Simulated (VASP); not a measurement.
# GW on NiO, part 6 of 9

Wanted: how far GW moves the Kohn-Sham levels of NiO. The cell is of the rock-salt type, one of the forms listed for this formula. The start is a cell from a database of measured crystal structures.

VASP 6.6.1, plane waves and PAW; the level of theory is named at each step.

Still holding for the runs below: The cell holds one magnetic atom, so no antiferromagnetic order fits into it.

So far, quasiparticle gap on the mesh (eV): step 4 (evGW0) 2.66.

**5. evGW (continued)**

Level of this step: evGW on LDA+U, spin-polarised from a ferromagnetic start (one magnetic atom a cell); plane waves and PAW (Ni_GW, O_GW) (VASP).

OUTCAR, selected parts (step 5):

```text
   NELECT =      16.0000    total number of electrons

 E-fermi :   4.2366

 QP shifts <psi_nk| G(iteration)W_0 |psi_nk>: iteration 2
 spin component 1
 k-point   1 :       0.0000    0.0000    0.0000
  band No. old QP-enery  QP-energies   sigma(KS)   T+V_ion+V_H  V^pw_x(r,r')   Z            occupation Imag(sigma)
    ...
      6       0.1267       0.0273     -20.2691      20.2458     -28.5220       0.6630       1.0000       0.2657
      7       1.5040       1.3571     -20.8697      22.1740     -25.9180       0.7356       1.0000       0.1758
      8       1.5040       1.3571     -20.8697      22.1740     -25.9180       0.7356       1.0000       0.1758
      9       1.5040       1.3571     -20.8697      22.1740     -25.9180       0.7356       1.0000       0.1758
     10       7.0927       7.3205     -13.3506      20.7217      -9.3910       0.8184       0.0000      -0.0668
     11      24.9143      25.5641     -12.4131      38.1174      -6.6776       0.8227       0.0000      -0.5291
     12      24.9143      25.5641     -12.4131      38.1174      -6.6776       0.8227       0.0000      -0.5291
     13      24.9143      25.5641     -12.4131      38.1174      -6.6776       0.8227       0.0000      -0.5291
    ...

 k-point   2 :       0.1250    0.0000    0.0000
  band No. old QP-enery  QP-energies   sigma(KS)   T+V_ion+V_H  V^pw_x(r,r')   Z            occupation Imag(sigma)
    ...
      6       0.1674       0.0692     -20.3455      20.3651     -28.6011       0.6645       1.0000       0.2646
      7       1.0414       0.9020     -20.1518      21.0005     -25.5798       0.7232       1.0000       0.1892
      8       2.0378       1.9108     -21.2482      23.1130     -26.6252       0.7339       1.0000       0.1691
      9       2.0378       1.9108     -21.2482      23.1130     -26.6252       0.7339       1.0000       0.1691
     10       8.1699       8.4159     -14.2554      22.7303     -10.4259       0.8064       0.0000      -0.0606
     11      20.8528      21.3856     -11.4350      32.9551      -5.9595       0.7985       0.0000      -0.2894
     12      24.3569      24.9589     -12.1819      37.2776      -6.3482       0.8148       0.0000      -0.5047
     13      24.3569      24.9589     -12.1819      37.2776      -6.3482       0.8148       0.0000      -0.5047
    ...

 k-point   3 :       0.2500    0.0000    0.0000
  band No. old QP-enery  QP-energies   sigma(KS)   T+V_ion+V_H  V^pw_x(r,r')   Z            occupation Imag(sigma)
    ...
      6       0.3677       0.2757     -20.6288      20.8587     -28.9487       0.6671       1.0000       0.2550
      7       1.0534       0.9352     -20.4138      21.2984     -27.1348       0.7005       1.0000       0.2022
      8       2.9543       2.8537     -21.8457      24.6642     -27.5301       0.7408       1.0000       0.1574
      9       2.9543       2.8537     -21.8457      24.6642     -27.5301       0.7408       1.0000       0.1574
     10       9.9556      10.2451     -14.3134      24.6304     -10.1704       0.8010       0.0000      -0.0734
     11      17.8625      18.3563     -12.2173      30.7017      -6.8863       0.7940       0.0000      -0.2172
     12      22.0471      22.5554     -11.3668      34.0458      -5.4963       0.8044       0.0000      -0.3532
     13      22.0471      22.5554     -11.3668      34.0458      -5.4963       0.8044       0.0000      -0.3532
    ...

 QP shifts <psi_nk| G(iteration)W_0 |psi_nk>: iteration 3
 spin component 1
 k-point   1 :       0.0000    0.0000    0.0000
  band No. old QP-enery  QP-energies   sigma(KS)   T+V_ion+V_H  V^pw_x(r,r')   Z            occupation Imag(sigma)
    ...
      6       0.0273      -0.1179     -20.4305      20.2458     -28.5220       0.6846       1.0000       0.2256
      7       1.3571       1.2623     -20.9436      22.1740     -25.9180       0.7484       1.0000       0.1617
      8       1.3571       1.2623     -20.9436      22.1740     -25.9180       0.7484       1.0000       0.1617
      9       1.3571       1.2623     -20.9436      22.1740     -25.9180       0.7484       1.0000       0.1617
     10       7.3205       7.3837     -13.3244      20.7217      -9.3910       0.8232       0.0000      -0.0564
     11      25.5641      25.6895     -12.3998      38.1174      -6.6776       0.8175       0.0000      -0.4775
     12      25.5641      25.6895     -12.3998      38.1174      -6.6776       0.8175       0.0000      -0.4775
     13      25.5641      25.6895     -12.3998      38.1174      -6.6776       0.8175       0.0000      -0.4775
    ...

 QP shifts <psi_nk| G(iteration)W_0 |psi_nk>: iteration 4
 spin component 1
 k-point   1 :       0.0000    0.0000    0.0000
  band No. old QP-enery  QP-energies   sigma(KS)   T+V_ion+V_H  V^pw_x(r,r')   Z            occupation Imag(sigma)
    ...
      6      -0.1179      -0.2108     -20.4975      20.2458     -28.5220       0.6941       1.0000       0.2111
      7       1.2623       1.2066     -20.9856      22.1740     -25.9180       0.7538       1.0000       0.1553
      8       1.2623       1.2066     -20.9856      22.1740     -25.9180       0.7538       1.0000       0.1553
      9       1.2623       1.2066     -20.9856      22.1740     -25.9180       0.7538       1.0000       0.1553
     10       7.3837       7.4057     -13.3115      20.7217      -9.3910       0.8309       0.0000      -0.0557
     11      25.6895      25.7293     -12.3791      38.1174      -6.6776       0.8157       0.0000      -0.4442
     12      25.6895      25.7293     -12.3791      38.1174      -6.6776       0.8157       0.0000      -0.4442
     13      25.6895      25.7293     -12.3791      38.1174      -6.6776       0.8157       0.0000      -0.4442
    ...

[... 16 parts as in an earlier step ...]

[... 21 further parts left out ...]
```

This step gave:

* quasiparticle gap on the mesh: 3.243 eV
* smallest direct quasiparticle gap on the mesh: 4.302 eV

QP gap by iteration, by row:

```
iteration  gap (eV)  direct gap (eV)
        1     2.159            3.115
        2     2.811            3.827
        3     3.107            4.153
        4     3.243            4.302
```

GW takes the gap from 0.711 to 3.243 eV. That is +587 meV against evGW0 on LDA+U. The last pass still moved it by +136 meV. The value holds for 100 bands, ENCUTGW = 180 eV and this mesh, and isn't shown to be converged in them.

Measured cost of this study's runs, whether or not they are used above (VASP, NiO, 2 atoms, k-mesh 8×8×8, cutoff 440 eV), all on 4 MPI ranks of Intel Xeon 6975P-C (Granite Rapids), shared host:

| run | level | bands | screening cutoff | wall time |
| --- | --- | --- | --- | --- |
| SCF and bands | LDA+U, spin-polarised | – | – | 8 s |
| empty bands | LDA+U, spin-polarised | – | – | 4.2 s |
| ALGO = EVGW0 | LDA+U, spin-polarised | 100 | 180 eV | 25 min |
| ALGO = EVGW | LDA+U, spin-polarised | 100 | 180 eV | 24 min |
| ALGO = QPGW0 | LDA+U, spin-polarised | 100 | 180 eV | 84 min |
| SCF | LDA, spin-polarised | – | – | 3.4 s |
| SCF | HSE06, spin-polarised | – | – | 9.8 min |
| empty bands | HSE06, spin-polarised | – | – | 25 min |
| G0W0 | HSE06, spin-polarised | 100 | 180 eV | 6.9 min |

Each time is that of one step. Some steps read the files of earlier runs, which need not all be listed here.

**Going back to the frequency grid**

The main run discussed here is shown in another part, not in this one.

VASP gave no warning about it, but the frequency grid of the run of evGW0 on LDA+U for NiO with 100 bands and a gap of 2.655 eV is coarse. The input set NOMEGA = 48 and nothing else about the grid, which reaches 226 eV with a spacing of 0.66 eV near 10 eV. A coarse grid also brings a wide broadening, because the default CSHIFT goes as OMEGAMAX/NOMEGA, and that shifts the quasiparticle levels.

The cure is more frequencies, with the end of the grid's dense part (OMEGAMAX) set by hand. CSHIFT is fixed as well, or the broadening would change with every grid. After a fresh ground state and empty bands, the GW step runs with these changes:

```diff
-NOMEGA = 48
+NOMEGA = 384
+MAXMEM = 1400
+OMEGAMAX = 30
+CSHIFT = 0.2
```

MAXMEM only caps each rank's memory. The series that tests it:

| run | NOMEGA | OMEGAMAX (eV) | CSHIFT (eV) | spacing near 10 eV (eV) | gap (eV) | wall time |
| --- | --- | --- | --- | --- | --- | --- |
| first run | 48 | default | default | 0.66 | 2.655 | 25 min |
| the same again | 48 | default | default | 0.66 | 2.655 | 33 min |
| test | 192 | 30 | 0.4 | 0.30 | 2.642 | 40 min |
| test | 192 | 30 | 0.2 | 0.30 | 2.589 | 49 min |
| rerun | 384 | 30 | 0.2 | 0.15 | 2.593 | 41 min |
| test | 384 | 30 | 0.1 | 0.15 | 2.574 | 34 min |

Doubling the grid from 192 to 384 points moves the gap by 4 meV. Halving the broadening from 0.4 to 0.2 eV moves it by 53 meV, and halving it again by 19 meV. The first run was on 4 MPI ranks of Intel Xeon 6975P-C (Granite Rapids), shared host. The new runs used another build of VASP 6.6.1, on 10 MPI ranks of AMD EPYC (Zen 4) in a virtual machine, shared host.

Each of these GW runs was repeated in this way:

| run | first gap (eV) | rerun (eV) | change (eV) | direct gap (eV) | NOMEGA | last doubling (eV) | wall time, on various hosts |
| --- | --- | --- | --- | --- | --- | --- | --- |
| evGW0 on LDA+U | 2.655 | 2.593 | -0.062 | 3.661 → 3.598 | 48 → 384 | +0.004 | 25 min (4 ranks) → 41 min (10 ranks) |
| evGW on LDA+U | 3.243 | 3.202 | -0.041 | 4.302 → 4.263 | 48 → 384 | +0.003 | 24 min (4 ranks) → 39 min (10 ranks) |

The gaps move by -0.062 to -0.041 eV. Any other number above that rests on the quasiparticle levels is still that of the coarse grid. Convergence in the bands, the response cutoff and the k mesh is a separate matter, which this test doesn't settle.

- EvGW0 on LDA+U. The last of its 4 passes still moves the gap by 0.03 eV, so it hasn't reached self-consistency.
- EvGW on LDA+U. The last of its 4 passes still moves the gap by 0.14 eV, so it hasn't reached self-consistency.

[end of part 6 of 9]

[Lines on the potential files, build, host, timing and source positions are cut from VASP's logs without a mark.]

[Logs are printed without paths, hosts, clocks, repeated set-up lines and the standing remarks that a program may print on its own settings, such as how far it seeks lower states.]

[Hosts, paths, dates, database ids (printed as entryN), source tags and the programs' standing remarks are cut or masked in the printed files.]

[Pressures printed for these runs are not shown converged in the cutoff: they can be off by several GPa and have the wrong sign.]

[In band tables of VASP the shares of atoms and orbitals are scaled to a sum of 1 inside the atoms' spheres.]
